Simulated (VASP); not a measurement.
# Mg5Cd3O8 (R-3m) in VASP: notebook

Mg5Cd3O8 is run at these levels: PBEsol; tasks: single point.

All numbers are computed with VASP 6.6.1; they aren't measurements. Logs are shortened: lines on timing, memory, paths and dates and some standing lists are left out, and cuts for length are marked.

### Step 1. The cell of the first run

The structure is trigonal, space group R-3m (No. 166). The conventional cell has a = 6.230 Å, b = 6.230 Å, c = 15.378 Å, α = 90.00°, β = 90.00°, γ = 120.00°. Cd (site symmetry 2/m) has 6 O at 2.30 to 2.31 Å and 4 Cd at 3.12 Å and 8 Mg at 3.12 to 3.13 Å within 3.2 Å. Within 2.9 Å of Mg (site symmetry -3m) lie 6 O at 2.21 Å. Mg (site symmetry -3m) has 6 O at 2.21 Å within 2.9 Å. Within 2.8 Å of Mg (site symmetry 2/m) lie 6 O at 2.12 Å. Within 3.4 Å of O (site symmetry m) lie 4 Mg at 2.12 to 2.21 Å and 2 Cd at 2.30 Å and 12 O at 2.87 to 3.40 Å. Within 2.9 Å of O (site symmetry 3m) lie 3 Mg at 2.12 Å and 3 Cd at 2.31 Å and 3 O at 2.87 Å.

### Step 2. Single point, PBEsol

Contents of INCAR:

```
PREC = Accurate
ENCUT = 600
EDIFF = 1E-6
ISMEAR = 0
SIGMA = 0.1
LREAL = Auto
LASPH = T
NELM = 120
ALGO = Normal
ISIF = 2
LWAVE = F
LCHARG = F
GGA = PS
NBANDS = 93
GGA_COMPAT = F
```

Contents of KPOINTS:

```
regular mesh
0
Gamma
  4 4 4
```

Contents of POSCAR:

```
Mg5Cd3O8
1.0
   -4.4053838073     -4.4053838073      0.0000000000
   -4.4053838073      0.0000000000     -4.4053838073
    0.0225529595     -4.4279367668     -4.4279367668
Cd Mg O
3 5 8
Direct
    0.5000000000      0.5000000000      0.5000000000
    0.0000000000      0.5000000000      0.5000000000
    0.5000000000      0.0000000000      0.5000000000
    0.0000000000      0.0000000000      0.5000000000
    0.5000000000      0.5000000000      0.0000000000
    0.0000000000      0.5000000000      0.0000000000
    0.5000000000      0.0000000000      0.0000000000
    0.0000000000      0.0000000000      0.0000000000
    0.2501485067      0.2501485067      0.2293342563
    0.7703687304      0.2501485067      0.2293342563
    0.2501485067      0.7703687304      0.2293342563
    0.7606654981      0.7606654981      0.2180035058
    0.2393345019      0.2393345019      0.7819964942
    0.7498514933      0.2296312696      0.7706657437
    0.2296312696      0.7498514933      0.7706657437
    0.7498514933      0.7498514933      0.7706657437
```

Potentials or basis: VASP PAW PBE potentials, release 64 (Cd_sv_GW, Mg_sv, O).

Started as:

```bash
> cat potpaw_PBE.64/Cd_sv_GW/POTCAR potpaw_PBE.64/Mg_sv/POTCAR potpaw_PBE.64/O/POTCAR > POTCAR
> mpirun -np 1 vasp_std > vasp.out
```

OUTCAR:

```text
PREC = Accurate
   ENCUT = 600
   EDIFF = 1E-6
   ISMEAR = 0
   LREAL = Auto
   LASPH = T
   NELM = 120
   ISIF = 2
   GGA = PS

 ion  position               nearest neighbor table
   1  0.500  0.500  0.500-  11 2.30  14 2.30  10 2.30  15 2.30  12 2.31  13 2.31
   2  0.000  0.500  0.500-   9 2.30  16 2.30  14 2.30  11 2.30  12 2.31  13 2.31
   3  0.500  0.000  0.500-   9 2.30  16 2.30  15 2.30  10 2.30  12 2.31  13 2.31
   4  0.000  0.000  0.500-
   5  0.500  0.500  0.000-
   6  0.000  0.500  0.000-  12 2.12  13 2.12  10 2.12  15 2.12   9 2.12  16 2.12
   7  0.500  0.000  0.000-  12 2.12  13 2.12  11 2.12  14 2.12   9 2.12  16 2.12
   8  0.000  0.000  0.000-  12 2.12  13 2.12  10 2.12  11 2.12  14 2.12  15 2.12
   9  0.250  0.250  0.229-   6 2.12   7 2.12   2 2.30   3 2.30
  10  0.770  0.250  0.229-   6 2.12   8 2.12   1 2.30   3 2.30
  11  0.250  0.770  0.229-   7 2.12   8 2.12   1 2.30   2 2.30
  12  0.761  0.761  0.218-   8 2.12   7 2.12   6 2.12   3 2.31   2 2.31   1 2.31
  13  0.239  0.239  0.782-   8 2.12   7 2.12   6 2.12   3 2.31   2 2.31   1 2.31
  14  0.750  0.230  0.771-   7 2.12   8 2.12   1 2.30   2 2.30
  15  0.230  0.750  0.771-   6 2.12   8 2.12   1 2.30   3 2.30
  16  0.750  0.750  0.771-   6 2.12   7 2.12   2 2.30   3 2.30

  LATTYP: Found a trigonal (rhomboedric) cell.
 ALAT       =     6.2620888414
 COS(alpha) =     0.5050867822

  Lattice vectors:

 A1 = (   4.4279367668,  -0.0225529595,  -4.4279367668)
 A2 = (   4.4279367668,  -4.4279367668,  -0.0225529595)
 A3 = (   0.0225529595,  -4.4279367668,  -4.4279367668)

Analysis of symmetry for initial positions (statically):
=====================================================================
 Subroutine PRICEL returns:
 Original cell was already a primitive cell.

 Routine SETGRP: Setting up the symmetry group for a
 trigonal (rhombohedral) supercell.

 Subroutine GETGRP returns: Found 12 space group operations
 (whereof  4 operations were pure point group operations)
 out of a pool of 12 trial point group operations.

The static configuration has the point symmetry C_2h.
 The point group associated with its full space group is D_3d.

Analysis of symmetry for dynamics (positions and initial velocities):
=====================================================================
 Subroutine PRICEL returns:
 Original cell was already a primitive cell.

 Routine SETGRP: Setting up the symmetry group for a
 trigonal (rhombohedral) supercell.

 Subroutine GETGRP returns: Found 12 space group operations
 (whereof  4 operations were pure point group operations)
 out of a pool of 12 trial point group operations.

The dynamic configuration has the point symmetry C_2h.
 The point group associated with its full space group is D_3d.

 Subroutine INISYM returns: Found 12 space group operations
 (whereof  4 operations are pure point group operations),
 and found     1 'primitive' translations

----------------------------------------------------------------------------------------

                                     Primitive cell

  volume of cell :     172.3072

  direct lattice vectors                    reciprocal lattice vectors
    -4.405383807 -4.405383807  0.000000000    -0.113209183 -0.113785795  0.113209183
    -4.405383807  0.000000000 -4.405383807    -0.113209183  0.113209183 -0.113785795
     0.022552960 -4.427936767 -4.427936767     0.112632571 -0.112632571 -0.112632571

  length of vectors
     6.230153528  6.230153528  6.262088841     0.196417528  0.196417528  0.195085335

  position of ions in fractional coordinates (direct lattice)
     0.500000000  0.500000000  0.500000000
     1.000000000  0.500000000  0.500000000
     0.500000000  1.000000000  0.500000000
     1.000000000  1.000000000  0.500000000
     0.500000000  0.500000000  0.000000000
     0.000000000  0.500000000  0.000000000
[... 8 lines left out ...]
     0.229631270  0.749851493  0.770665744
     0.749851493  0.749851493  0.770665744

  ion indices of the primitive-cell ions
   primitive index   ion index
                 1           1
                 2           2
                 3           3
                 4           4
                 5           5
                 6           6
[... 8 lines left out ...]
                15          15
                16          16

----------------------------------------------------------------------------------------

 KPOINTS: regular mesh

Automatic generation of k-mesh.
 Grid dimensions read from file:
 generate k-points for:    4    4    4

 Generating k-lattice:

  Cartesian coordinates                     Fractional coordinates (reciprocal lattice)
    -0.028302296 -0.028446449  0.028302296     0.250000000  0.000000000 -0.000000000
    -0.028302296  0.028302296 -0.028446449     0.000000000  0.250000000 -0.000000000
     0.028158143 -0.028158143 -0.028158143     0.000000000  0.000000000  0.250000000

  Length of vectors
     0.049104382  0.049104382  0.048771334

  Shift w.r.t. Gamma in fractional coordinates (k-lattice)
     0.000000000  0.000000000  0.000000000

 Subroutine IBZKPT returns following result:
 ===========================================

 Found     13 irreducible k-points:

 Following reciprocal coordinates:
            Coordinates               Weight
  0.000000  0.000000  0.000000      1.000000
  0.250000  0.000000  0.000000      6.000000
  0.500000  0.000000  0.000000      3.000000
  0.250000  0.250000  0.000000      6.000000
  0.500000  0.250000  0.000000     12.000000
 -0.250000  0.250000  0.000000      6.000000
  0.500000  0.500000  0.000000      3.000000
  0.000000  0.000000  0.250000      2.000000
  0.500000  0.000000  0.250000      6.000000
 -0.250000  0.000000  0.250000      6.000000
 -0.250000  0.500000  0.250000      6.000000
 -0.250000 -0.250000  0.250000      6.000000
  0.000000  0.000000  0.500000      1.000000
   k-points           NKPTS =     13   k-points in BZ     NKDIM =     13   number of bands    NBANDS=     93
   number of dos      NEDOS =    301   number of ions     NIONS =     16
   total plane-waves  NPLWV = 125000
   dimension x,y,z NGX =    50 NGY =   50 NGZ =   50
   dimension x,y,z NGXF=   100 NGYF=  100 NGZF=  100
   ions per type =               3   5   8
   NGX,Y,Z   is equivalent  to a cutoff of  13.34, 13.34, 13.27 a.u.
   NGXF,Y,Z  is equivalent  to a cutoff of  26.68, 26.68, 26.55 a.u.
 SYSTEM =  unknown system
   PREC   = accura    normal or accurate (medium, high low for compatibility)
   ISTART =      0    job   : 0-new  1-cont  2-samecut
   ICHARG =      2    charge: 1-file 2-atom 10-const
   ISPIN  =      1    spin polarized calculation?
   LNONCOLLINEAR =      F non collinear calculations
   LSORBIT =      F    spin-orbit coupling
   LASPH  =      T    aspherical Exc in radial PAW
   ENCUT  =  600.0 eV  44.10 Ry    6.64 a.u.  12.44 12.44 12.51*2*pi/ulx,y,z
   NELM   =    120;   NELMIN=  2; NELMDL= -5     # of ELM steps
   EDIFF  = 0.1E-05   stopping-criterion for ELM
   LREAL  =      T    real-space projection
   EDIFFG = 0.1E-04   stopping-criterion for IOM
   NSW    =      0    number of steps for IOM
   IBRION =     -1    ionic relax: 0-MD 1-quasi-New 2-CG
   NFREE  =      0    steps in history (QN), initial steepest desc. (CG)
   ISIF   =      2    stress and relaxation
   ISYM   =      2    0-nonsym 1-usesym 2-fastsym
   POTIM  = 0.5000    time-step for ionic-motion
   TEBEG  =    0.0;   TEEND  =   0.0 temperature during run
   PSTRESS=    0.0 pullay stress
   NELECT =     158.0000    total number of electrons
   NUPDOWN=      -1.0000    fix difference up-down
   EMIN   =  10.00;   EMAX   =-10.00  energy-range for DOS
   EFERMI =   0.00;   METHOD = LEGACY
   ISMEAR =     0;   SIGMA  =   0.10  broadening in eV -4-tet -1-fermi 0-gaus
   EFERMI_NEDOS =   21; number of points for ismear=-14 and -15
   IALGO  =     38    algorithm
   IMIX   =      4    mixing-type and parameters
     AMIX     =   0.40;   BMIX     =  1.00
     AMIX_MAG =   1.60;   BMIX_MAG =  1.00
  volume/ion in A,a.u.               =      10.77        72.67
  Fermi-wavevector in a.u.,A,eV,Ry     =   1.590472  3.005556 34.417313  2.529601
  Thomas-Fermi vector in A             =   2.689162
   LORBIT       =      0    0 simple, 1 ext, 2 COOP (PROOUT), +10 PAW based schemes
   GGA     = PS    functional components
   LHFCALC =     F    Hartree Fock is set to
   AEXX    =    0.0000 exact exchange contribution
   IVDW    =     0    specifies the selected vdW correction
   LEPSILON=     F    determine dielectric tensor
   LRPA    =     F    only Hartree local field effects (RPA)
 non-spin polarized calculation
 Gauss-broadening in eV      SIGMA  =   0.10
  energy-cutoff  :      600.00
  volume of cell :      172.31
 maximum number of plane-waves:      5781
 NGX is ok and might be reduce to    50
   NGX = 25   NGY = 25   NGZ = 25

 number of electron     158.0000154 magnetization

 Free energy of the ion-electron system (eV)
  ---------------------------------------------------
  ext. energy  EPLUGINS =         0.00000000
  ---------------------------------------------------
  free energy    TOTEN  =       -87.37479524 eV

  energy without entropy =      -87.37479524  energy(sigma->0) =      -87.37479524

 E-fermi :   4.5318     XC(G=0): -11.8350

 val. band max:        3.9182592689   @ k =   0.0000   0.0000   0.0000
 cond. band min:       5.7048662956   @ k =   0.0000   0.0000   0.0000
 fundamental gap:      1.7866070267
 Fermi energy:         4.5317731887

 k-point     1 :       0.0000    0.0000    0.0000
  band No.  band energies     occupation
      1     -96.1393      2.00000
      2     -96.1377      2.00000
      3     -96.1377      2.00000
      4     -69.1663      2.00000
      5     -69.1192      2.00000
      6     -68.3806      2.00000
[... 83 lines left out ...]
     90      13.5881      0.00000
     91      14.2273      0.00000

 k-point     2 :       0.2500    0.0000    0.0000
  band No.  band energies     occupation
      1     -96.1391      2.00000
      2     -96.1379      2.00000
      3     -96.1377      2.00000
      4     -69.1663      2.00000
      5     -69.1192      2.00000
      6     -68.3802      2.00000
[... 1117 lines left out ...]
     90      13.7266      0.00000
     91      13.7269      0.00000
 [bands above 91 left out]

------------------------ aborting loop because EDIFF is reached ----------------------------------------

  FORCE on cell =-STRESS in cart. coord.  units (eV):
  Direction    XX          YY          ZZ          XY          YZ          ZX
  --------------------------------------------------------------------------------------
  -------------------------------------------------------------------------------------
  Total       -0.2490624     -0.2490624     -0.2490624     -0.0990626      0.0990626     -0.0990626
  in kB       -2.3158753     -2.3158753     -2.3158753     -0.9211210      0.9211210     -0.9211210
  external PRESSURE =      -2.3158753 kB  Pullay stress =       0.0000000 kB

 VOLUME and BASIS-vectors are now :
 -----------------------------------------------------------------------------
  energy-cutoff  :      600.00
  volume of cell :      172.31
      direct lattice vectors                 reciprocal lattice vectors
    -4.405383807 -4.405383807  0.000000000    -0.113209183 -0.113785795  0.113209183
    -4.405383807  0.000000000 -4.405383807    -0.113209183  0.113209183 -0.113785795
     0.022552960 -4.427936767 -4.427936767     0.112632571 -0.112632571 -0.112632571

 POSITION                                       TOTAL-FORCE (eV/Angst)
 -----------------------------------------------------------------------------------
     -4.39411     -4.41666     -4.41666         0.000000      0.000000      0.000000
     -2.19142     -2.21397     -4.41666         0.000000      0.000000      0.000000
     -2.19142     -4.41666     -2.21397         0.000000      0.000000      0.000000
      0.01128     -2.21397     -2.21397         0.000000     -0.000000      0.000000
     -4.40538     -2.20269     -2.20269         0.000000      0.000000      0.000000
     -2.20269      0.00000     -2.20269         0.000000      0.000000      0.000000
[... 8 lines left out ...]
     -4.29762     -4.42407     -6.71584        -0.027899     -0.000247      0.027899
     -6.58939     -6.71584     -6.71584         0.000247      0.027899      0.027899
 -----------------------------------------------------------------------------------
    total drift:                               -0.000000      0.000000      0.000000

  FREE ENERGIE OF THE ION-ELECTRON SYSTEM (eV)
  ---------------------------------------------------
  free  energy   TOTEN  =       -87.3747952443 eV

  energy  without entropy=      -87.3747952443  energy(sigma->0) =      -87.37479524
```

It took 11 min on 1 thread of Intel Xeon Platinum 8375C at 2.90GHz (Ice Lake), shared host; peak memory 0.44 GiB.

Results:

| Property | Result |
| --- | --- |
| Free energy | -87.3748 eV |
| Pressure | -0.2 GPa |
| Largest force | 0.039 eV/Å |
| Band gap on the k mesh | 1.79 eV |

Forces on the atoms (eV/Å):
```
Cd   0.000  0.000  0.000
Cd   0.000  0.000  0.000
Cd   0.000  0.000  0.000
Mg   0.000  0.000  0.000
Mg   0.000  0.000  0.000
Mg   0.000  0.000  0.000
Mg   0.000  0.000  0.000
Mg   0.000  0.000  0.000
O    0.000 -0.028 -0.028
O    0.028  0.000 -0.028
O    0.028 -0.028  0.000
O   -0.010  0.010  0.010
O    0.010 -0.010 -0.010
O   -0.028  0.028  0.000
O   -0.028  0.000  0.028
O    0.000  0.028  0.028
```

Stress tensor (GPa, compression positive):
```
-0.23 -0.09 -0.09
-0.09 -0.23  0.09
-0.09  0.09 -0.23
```

Caveat: the cutoff is under 1.25 times the usual one of these potentials, so pressure, stress and relaxed cells hold a basis-set (Pulay) error; the PAW data sets were made with another functional, which shifts forces and pressure a little.

[end of part 1 of 3]

Refining the calculation:

A setting needs another look in the VASP run above. ENCUT = 600 eV leaves little margin over the default cutoff (ENMAX) of the Mg_sv potential. An incomplete basis shows most in the stress, where it acts as a false pressure (Pulay stress), and so also in a relaxed cell. The usual choice for stresses is about 1.3 times the largest ENMAX.

The run was repeated with this line in the INCAR, and nothing else changed:

```
ENCUT = 650
```

|  | first run | second run |
| --- | --- | --- |
| pressure (GPa) | -0.23 | -0.24 |
| gap on the k mesh (eV) | 1.79 | 1.79 |
| largest force on an atom, counting any that are held fixed (eV/Å) | 0.039 | 0.039 |

Here the values hardly move, which could only be known by checking.

Both runs used VASP 6.6.1, the later one in a build with local bug fixes that don't change this comparison. The second took 9.6 min on one core of an Intel Xeon Platinum 8259CL, on a shared host.
